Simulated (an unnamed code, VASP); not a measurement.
# Cross-check of Mo2N between VASP and the unnamed code, part 2 of 2

Aim: how closely do two programs agree when they are given the same cell, functional and k mesh? The cell is taken from a series of runs on this material, whose earlier steps may have relaxed, scaled, displaced or heated it; both programs get it as it stands.

VASP 6.6.1 and the unnamed code.

So far: The structure; VASP: zone-centre phonons, PBE.

## Step 3: unnamed code: zone-centre phonons, PBE

Level of this step: the unnamed code beside VASP: Kohn-Sham DFT, plane waves, PBE (unnamed code).

The unnamed code runs on its PAW soft_1 files.

The same cell, functional, mesh and smearing now go to the unnamed code, which takes its cutoff from its data sets.

The input, input.yaml:

```yaml
crystal:
  lattice:
    - [2.8011454422, 0.0, 0.0]
    - [-1.4005727211, 2.4501217438, 0.0]
    - [0.0, 0.0, 28.6]
  atoms:
    - { symbol: "N", position: [0.0, 0.0, 0.3496503497] }
    - { symbol: Mo, position: [0.3317233329, 0.6634466658, 0.3976977423] }
    - { symbol: Mo, position: [0.6682766671, 0.3365533342, 0.301602957] }
  periodic: [true, true, false]
kpoints:
  mp_grid: { grid: [18, 18, 1] }
hamiltonian:
  xc: pbe
  pseudopotentials: { kind: paw, paw: { folder: soft_1 } }
scf:
  occupations: { method: methfessel_paxton, width: 0.2 }
output:
  eigenvalues: true
phonons:
  method: dfpt
```

Command:

```console
dft run input.yaml --threads 4 --pin off --max-ram 16384MiB --backend cpu --events-out ev --progress --plain --runs-dir out
```

Numbers of over 12 decimals in the logs are rounded to 6 here.

Output:

```text
Warning: crystal.symmetry: narrowed to the stabiliser of the run's FFT grids — unitary ops 4 → 2. A phonons.method: dfpt run fills in the rows of the dynamical matrix that it does not solve by its symmetry operations, which is exact only for operations that map its FFT grids onto themselves: filled in by any other, the frequencies could depend on the order in which like atoms are typed, or, by more than the grids' own error, on where the crystal sits among the grids' points. Excluded: 2 operations. The run can therefore solve more perturbations, solve them on more k-points, or both, and cost more. [rest of the remark cut]
Engine: dft, aarch64-unknown-linux-gnu
Pseudopotentials: kind: paw
Pseudopotential: N, paw, valence charge 5, recommended cutoff 420 eV (normal), soft_1/N.paw
Pseudopotential: Mo, paw, valence charge 14, recommended cutoff 420 eV (normal), soft_1/Mo.paw
Functional definition: PBE
  parameter kappa = 0.804
  parameter beta = 0.066725
  exchange = pbe_x(kappa = kappa, mu = beta*pi^2/3)
  correlation = pbe_c(beta = beta)
Crystal: 3 atoms, lattice volume = 196.286 Å³
Basis set: ecut = 420 eV, 3883 PW (Γ), exchange–correlation on 40×40×384 points (8 copies of the dense FFT grid, shifted against one another)
Bands: 21, of which v1, the nominal top of the filled ones, is band 17 counted from 1 (16 counted from 0)
Symmetry: 4 space group operations
k-points: 91 of 324 (irreducible under 2 space group operations, time reversal used)
Non-local potential: N, projectors of the file, l = 0: 2, l = 1: 2, l = 2: 1
Non-local potential: Mo, projectors of the file, l = 0: 3, l = 1: 2, l = 2: 2, l = 3: 1
PAW form: soft (Blöchl's): semilocal exchange-correlation on the pseudo side does not see the compensation charge
PAW one-centre angular grid: N, 110 points (default); XC on 64 Gauss nodes
PAW one-centre angular grid: Mo, 590 points (default); XC on 64 Gauss nodes
Initial density: superposition of atomic densities (neutral atoms: chi_scale 0, normalization atom)
Initial wavefunctions: pseudopotential atomic-orbital guess
Functional: x = pbe(κ = 0.804, μ = 0.219515), c = pbe(β = 0.066725)
SCF iter   1: F=—  HF=-10297.608816 eV  |F-HF|=—  |Δ(HF+E_count)|=         —  Δρ=7.68e-2  dr2=1.58e1  ethr=3.10e-3  ⟨swp⟩=12.6  Hψ=34175  notcnv=0
automatic band count: the SCF goes on with 25 bands, as 21 were too few: they end inside the smearing window of the response
preconditioner: auto → LDOS  [metal: Δε(μ)=0.023 eV  Ē_g=9.840 eV  σ=0.200 eV  W_gap=0.10  n_scr=18 (ndim 8)  ℏωp=10.9 eV  f_vac=0.734  D(μ)=2.13/eV (n_scr^D=12)  β→1.0]
SCF iter   2: F=—  HF=-10294.922630 eV  |F-HF|=—  |Δ(HF+E_count)|=    2.69e0  S|Δr|=    0.00e0  Δρ=5.26e-2  dr2=5.36e0  ethr=3.10e-3  ⟨swp⟩=5.1  Hψ=7963  notcnv=0  defer=163
SCF iter   3: F=—  HF=-10293.917891 eV  |F-HF|=—  |Δ(HF+E_count)|=    1.00e0  S|Δr|=    0.00e0  Δρ=7.82e-3  dr2=1.63e-1  ethr=3.10e-3  ⟨swp⟩=3.6  Hψ=6375  notcnv=0  defer=150
SCF iter   4: F=—  HF=-10293.894226 eV  |F-HF|=—  |Δ(HF+E_count)|=   2.37e-2  S|Δr|=    0.00e0  Δρ=1.44e-3  dr2=3.76e-3  ethr=4.95e-4  ⟨swp⟩=3.4  Hψ=5368  notcnv=0  defer=161
SCF iter   5: F=—  HF=-10293.893582 eV  |F-HF|=—  |Δ(HF+E_count)|=   6.43e-4  S|Δr|=    0.00e0  Δρ=4.18e-4  dr2=2.84e-4  ethr=1.14e-5  ⟨swp⟩=4.4  Hψ=5294  notcnv=0  defer=161
SCF iter   6: F=—  HF=-10293.893693 eV  |F-HF|=—  |Δ(HF+E_count)|=   1.11e-4  S|Δr|=    0.00e0  Δρ=1.14e-4  dr2=2.67e-5  ethr=8.60e-7  ⟨swp⟩=3.6  Hψ=4592  notcnv=0  defer=161
SCF iter   7: F=—  HF=-10293.893698 eV  |F-HF|=—  |Δ(HF+E_count)|=   5.01e-6  S|Δr|=    0.00e0  Δρ=3.24e-5  dr2=4.50e-6  ethr=8.08e-8  ⟨swp⟩=4.0  Hψ=5009  notcnv=0  defer=161
SCF iter   8: F=—  HF=-10293.893699 eV  |F-HF|=—  |Δ(HF+E_count)|=   4.43e-7  S|Δr|=    0.00e0  Δρ=1.23e-5  dr2=5.24e-7  ethr=1.36e-8  ⟨swp⟩=3.8  Hψ=4515  notcnv=0  defer=161
SCF iter   9: F=—  HF=-10293.893846 eV  |F-HF|=—  |Δ(HF+E_count)|=   1.47e-4  S|Δr|=    0.00e0  Δρ=5.97e-6  dr2=1.78e-7  ethr=1.59e-9  ⟨swp⟩=4.2  Hψ=5318  notcnv=0  defer=161
SCF iter  10: F=—  HF=-10293.893846 eV  |F-HF|=—  |Δ(HF+E_count)|=   7.72e-9  S|Δr|=    0.00e0  Δρ=1.53e-6  dr2=8.89e-9  ethr=5.39e-10  ⟨swp⟩=3.5  Hψ=3532  notcnv=0  defer=161
SCF iter  11: F=—  HF=-10293.893846 eV  |F-HF|=—  |Δ(HF+E_count)|=   3.21e-8  S|Δr|=    0.00e0  Δρ=3.21e-7  dr2=1.58e-10  ethr=2.69e-11  ⟨swp⟩=3.8  Hψ=4872  notcnv=0  defer=161
SCF iter  12: F=-10293.893846 eV  HF=-10293.893846 eV  |F-HF|=1.56e-10  |Δ(HF+E_count)|=   1.93e-9  S|Δr|=    0.00e0  Δρ=6.85e-8  dr2=7.26e-12  ethr=1.00e-12  ⟨swp⟩=24.1  Hψ=24408  notcnv=0
SCF 1 converged in 12 iterations: F = -10293.893846 eV  dr2 = 7.26e-12
  greatest PAW one-centre occupation: 0.999 electrons in one spin orbital (limit 2), on the Mo atom at site 2 (counted from 0), in its partial waves of l = 0
DFPT response loops at Γ: preconditioner auto → none (partly filled bands, converged f_vac=0.741); β = 0.50; Broyden in place of MSR1
SCF converged after 12 iterations
Stability not checked: this state was not tested for a lower state beside it, because cold or Methfessel-Paxton smearing, or corrected tetrahedra, fill the levels in a way that the test cannot read (fill_not_monotonic; see scf.lower_state_search)
Free energy (F): -10293.893846 eV
Harris-Foulkes:  -10293.893846 eV  (|F-HF|=1.56e-10)
Internal energy: -10293.890877 eV  (E = F + TS)
E sigma→0 (E₀):  -10293.893104 eV
Entropy (-TS):   -0.002969 eV (-0.990 meV/atom)
Fermi energy:    -5.025539 eV
--- Per-component energies (eV) ---
  E_band       = -927.688035
  E_kinetic    = 970.631939
  E_local      = -82156.166785  (includes V_loc(G=0)·N_el)
  E_nonlocal   = 333.051231
  E_hartree    = 40387.593489
  E_xc         = -409.140719
  E_vxc        = -511.120275  (∫ρ·V_xc dr)
  E_paw        = -6551.597001  (= ΣΔE_a)
  E_vpaw       = -339.272092  (= ΣTr[D̂ρ^β])
  E_aug_tail   = 0.000995  (compensation charges beyond the density's cutoff)
  E_ewald      = 37131.735976
  E_smearing   = -0.002969  (= −TS)
  E_closure    = -0.000000  (closes the sum)
  Σ components = -10293.893846   (vs F -10293.893846, Δ=0.00e0)
--- Band table (eV; the first three rows and the last of 91) ---
  k-point 0: bands = [... 13 lower, -6.3701, -6.1769, -6.0909, -5.9289, -5.3523, -4.7003, -4.5344, -4.2745, ... 4 higher]
  k-point 1: bands = [... 13 lower, -6.6103, -6.0802, -6.0285, -5.9802, -5.4244, -4.8134, -4.6543, -4.0847, ... 4 higher]
  k-point 2: bands = [... 13 lower, -7.0557, -6.2775, -5.9460, -5.7951, -5.3330, -4.8589, -4.7622, -3.8846, ... 4 higher]
  k-point 90: bands = [... 13 lower, -6.9378, -6.5842, -6.1856, -4.9273, -3.8117, -3.4401, -2.3820, -2.1799, ... 4 higher]
  ° read free of the cell's end (the report's vacuum.weakly_bound_levels)
--- Phonons (Γ-DFPT): 9 representative perturbations + reference, on 91 of 324 k-points (Σ response iterations 47) ---
  ASR residual: 8.786e-5 → 0.000e0 eV/Å²; symmetrization residual: 6.616e-6 eV/Å²
  The last average, over the group as it would stand without the narrowing to the FFT grids, took up to 1.546e-6 eV/Å² of the zone centre's force constants
  ASR residual per site (eV/Å²): 8.79e-5 5.27e-5 5.25e-5
  Γ frequencies (cm⁻¹): 0.00 0.00 0.00 119.87 125.80 176.39 224.65 241.58 600.89
  non-analytic LO–TO correction: not included (Born effective charges unavailable; polar crystals: no LO–TO splitting at Γ)
```

Elapsed: 2.1 min, on 4 threads of Arm Neoverse V1, shared host; peak memory 1.4 GiB.

## Step 4: Differences

Known differences besides the potentials themselves: the unnamed code cuts the interaction across the vacuum, VASP repeats the sheet with a dipole correction (LDIPOL); the cutoff is 420 eV in the unnamed code and 600 eV in VASP. Total energies have different zeros and are not compared.

Both answers:

| quantity | unnamed code | VASP | difference |
| --- | --- | --- | --- |
| frequency 1 of the sorted lists (cm⁻¹) | 0.0 | -596.1 | +596.1 |

That frequency is where the two lists differ most. Here are all the zone-centre modes by rising frequency (cm⁻¹; imaginary ones negative). Three are rigid translations and should lie at zero:

| program | modes |
| --- | --- |
| unnamed code | 0.0, 0.0, 0.0, 119.9, 125.8, 176.4, 224.7, 241.6, 600.9 |
| VASP | -596.1, -0.9, -0.2, 120.7, 126.3, 178.2, 227.7, 255.2, 672.7 |

Not compared: the zone-centre modes one by one (VASP has an acoustic mode far from zero). Where the cell holds vacuum, a pressure given here is an average over it and none of the material.

## Step 5: Results

| Property | Result |
| --- | --- |
| difference in frequency 1 of the sorted lists (zone-centre phonons, PBE) | 596 cm⁻¹ |

In words: The difference in frequency 1 of the sorted lists is 596 cm⁻¹ (zone-centre phonons, PBE). What causes the difference of the zone-centre phonons, PBE pair stays open here. How closely two codes agree says nothing of how well the functional describes the real material.

## Correction: the dipole correction in a response run

The run discussed here is shown in an earlier part, not in this one.

The input of VASP's phonon run of Mo2N at PBE combines linear response (IBRION = 8) with the dipole correction (LDIPOL). VASP doesn't warn of that, but in this version the combination can spoil the modes that move atoms along the normal. The modes show it: a free slab can be moved in any direction at no cost, so three of them must be zero, yet only two lie within 10 cm⁻¹ of zero.

The rerun leaves the dipole correction out. Changes to INCAR:

```diff
-LDIPOL = .TRUE.
-IDIPOL = 3
-DIPOL = 0.5 0.5 0.35
-LVHAR = .TRUE.
-KPAR = 2
+KPAR = 16
```

KPAR shares the k points among the ranks. The runs of the test:

| run | LDIPOL |
| --- | --- |
| first run | on |
| rerun | off |
| finite displacements | on |

The modes in cm⁻¹, with imaginary ones negative and each column sorted, so that a row need not be the same vibration throughout:

| no. | first run | rerun | finite displacements | unnamed code, unchanged |
| --- | --- | --- | --- | --- |
| 1 | -596.1 | -5.4 | -0.2 | 0.0 |
| 2 | -0.9 | -0.2 | -0.2 | 0.0 |
| 3 | -0.2 | -0.2 | 0.0 | 0.0 |
| 4 | 120.7 | 120.7 | 120.1 | 119.9 |
| 5 | 126.3 | 126.3 | 126.0 | 125.8 |
| 6 | 178.2 | 179.2 | 177.4 | 176.4 |
| 7 | 227.7 | 227.7 | 225.3 | 224.7 |
| 8 | 255.2 | 255.2 | 242.0 | 241.6 |
| 9 | 672.7 | 602.4 | 602.5 | 600.9 |

Finite displacements (IBRION = 6) are an independent check, and do work with the dipole correction. Row by row, the rerun and that check differ most at no. 1 (-5.4 against -0.2 cm⁻¹) and no. 8 (255.2 against 242.0 cm⁻¹). Where the two methods differ, the frequency stays in doubt. The first run was on 2 MPI ranks of Intel Xeon Platinum 8488C (Sapphire Rapids), shared host. The new runs used another build of VASP 6.6.1, on 16 MPI ranks of AMD EPYC (Zen 3) in a virtual machine, shared host.

Row by row, the first run and the rerun differ most at no. 1 (-596.1 against -5.4 cm⁻¹) and no. 9 (672.7 against 602.4 cm⁻¹). Row by row, the rerun and the unnamed code differ most at no. 1 (-5.4 against 0.0 cm⁻¹) and no. 8 (255.2 against 241.6 cm⁻¹). The new values replace the first ones. The other numbers above are still those of the first settings.

[Lines on the potential files, build, host, timing and source positions are cut from VASP's logs without a mark.]

[Logs are printed without paths, hosts, clocks, repeated set-up lines and the standing remarks that a program may print on its own settings, such as how far it seeks lower states.]

[Hosts, paths, dates, database ids (printed as entryN), source tags and the programs' standing remarks are cut or masked in the printed files.]

[VASP runs that did not converge can be left out without a line of their own.]
